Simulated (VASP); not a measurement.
## Al4Cu: relaxation of cell and atoms with PBE

Crystal: Al4Cu.

```
Al Cu
1.0
    -2.87074    2.87074    2.87074
     2.87074   -2.87074    2.87074
     2.87074    2.87074   -2.87074
Al Cu
4 1
Direct
  0.34960 0.34960 0.34960
  0.65040 0.00000 0.00000
  0.00000 0.00000 0.65040
  0.00000 0.65040 0.00000
  0.00000 0.00000 0.00000
```

The cell was built from a structure type or drawn by symmetry, and may not be a known phase.

```yaml
Program: VASP 6.6.1
Task: relaxation of cell and atoms
Functional: PBE
Potentials_or_basis: VASP PAW PBE potentials, release 64 (Al, Cu)
Cutoff: 600 eV
k_mesh: 4 × 4 × 4
Occupations: gaussian, width 0.1 eV
Spin: no spin polarisation
Dipole_correction: no
Further_INCAR_settings: ALGO = Normal; EDIFF = 1e-06; IBRION = 2; EDIFFG = -0.04; NSW = 90; ISIF = 3
```

```yaml
Relaxed_volume: 18.45 Å³/atom
Relaxed_cell: a = 4.930 Å, b = 4.930 Å, c = 4.930 Å, α = 109.47°, β = 109.47°, γ = 109.47°
Space_group_after_relaxing_to_0.1_Å: Im-3m (No. 229)
Energy_gained_by_relaxing: 2807.0 meV/atom
Ionic_steps: 16
Pressure_after_relaxing: 0.2 GPa
Largest_force_after_relaxing: 0.040 eV/Å
```

Forces in eV/Å, atoms in the order of the input:
```
Al   0.023  0.023  0.023
Al   0.023 -0.023 -0.023
Al  -0.023 -0.023  0.023
Al  -0.023  0.023 -0.023
Cu   0.000  0.000  0.000
```

Step by step:
```csv
step,energy change (eV),largest force (eV/Å),pressure (GPa),volume (Å³)
1,0.0000,14.5459,48.73,94.63
2,-8.1229,0.0325,-7.97,197.39
3,-11.3025,0.8274,-8.09,137.18
4,-11.3608,0.9700,-7.63,134.77
5,-11.4101,1.5156,-5.65,127.64
6,-11.4176,1.4134,-5.98,128.78
7,-12.2953,1.5495,-4.78,115.14
8,-13.2287,1.3734,15.24,80.07
9,-13.3692,1.6951,3.19,91.61
10,-13.4150,1.6198,6.85,87.10
11,-13.8634,0.5690,5.83,86.55
12,-13.9239,0.0076,5.88,86.23
13,-14.0263,0.0574,-0.46,92.69
14,-14.0268,0.0539,0.15,92.10
15,-14.0269,0.0546,0.03,92.22
16,-14.0351,0.0398,0.17,92.24
```

Final structure:
```
CELL_PARAMETERS angstrom
-2.84629 2.84629 2.84629
2.84629 -2.84629 2.84629
2.84629 2.84629 -2.84629
ATOMIC_POSITIONS crystal
Al 0.49892 0.49892 0.49892
Al 0.50108 0.00000 0.00000
Al 0.00000 0.00000 0.50108
Al 0.00000 0.50108 0.00000
Cu 0.00000 0.00000 0.00000
```

Levels at points of the mesh, in eV from the Fermi level:
| k point | band 8 | band 9 | band 10 | band 11 | band 12 | band 13 | band 14 | band 15 |
| --- | --- | --- | --- | --- | --- | --- | --- | --- |
| (0.00, 0.00, 0.00) | -2.34 | -2.34 | -0.88 | -0.88 | -0.88 | -0.40 | -0.40 | -0.40 |
| (0.50, 0.00, 0.00) | -4.15 | -2.77 | -2.19 | -2.19 | 0.29 | 1.48 | 2.07 | 2.29 |
| (0.50, 0.50, 0.50) | -4.81 | -4.81 | -2.98 | -2.98 | 2.43 | 2.43 | 2.43 | 3.97 |

It took 5.3 min on 1 thread of Intel(R) Xeon(R) Platinum 8259CL CPU @ 2.50GHz (Skylake/Cascade Lake), with other jobs on the host, peak memory 0.26 GiB.

Caveat: the k points lie up to 0.39 Å⁻¹ apart in the final cell; the highest band isn't always empty, so the run may have too few bands.

A closer look at the VASP input:

The output of the VASP run above holds a warning:

```
Your highest band is occupied at some k-points! Unless you are
performing a calculation for an insulator or semiconductor, without
unoccupied bands, you have included TOO FEW BANDS!! Please increase
the parameter NBANDS in file INCAR to ensure that the highest band
is unoccupied at all k-points. It is always recommended to include
a few unoccupied bands to accelerate the convergence of
molecular-dynamics runs (even for insulators or semiconductors),
since the presence of unoccupied bands improves wavefunction
prediction and helps to suppress 'band-crossings'.
```

With 15 bands the highest one wasn't always empty. A run without an empty band can't tell whether further states should be occupied, and if they should, its results are off.

The run was repeated with this line in the INCAR, and nothing else changed:

```
NBANDS = 21
```

The warning no longer appears.

|  | first run | second run |
| --- | --- | --- |
| relaxed volume per atom (Å³) | 18.45 | 18.51 |
| relaxed length of the first cell vector (Å) | 4.930 | 4.936 |

Here the values hardly move, which could only be known by checking.

Both runs used VASP 6.6.1, the later one in a build with local bug fixes. The second took 206 s on one core of an Intel Xeon 6975P-C, on a shared host.

The run was launched with:

```sh
cat potpaw_PBE.64/Al/POTCAR potpaw_PBE.64/Cu/POTCAR > POTCAR
mpirun -np 1 vasp_std > vasp.out
```
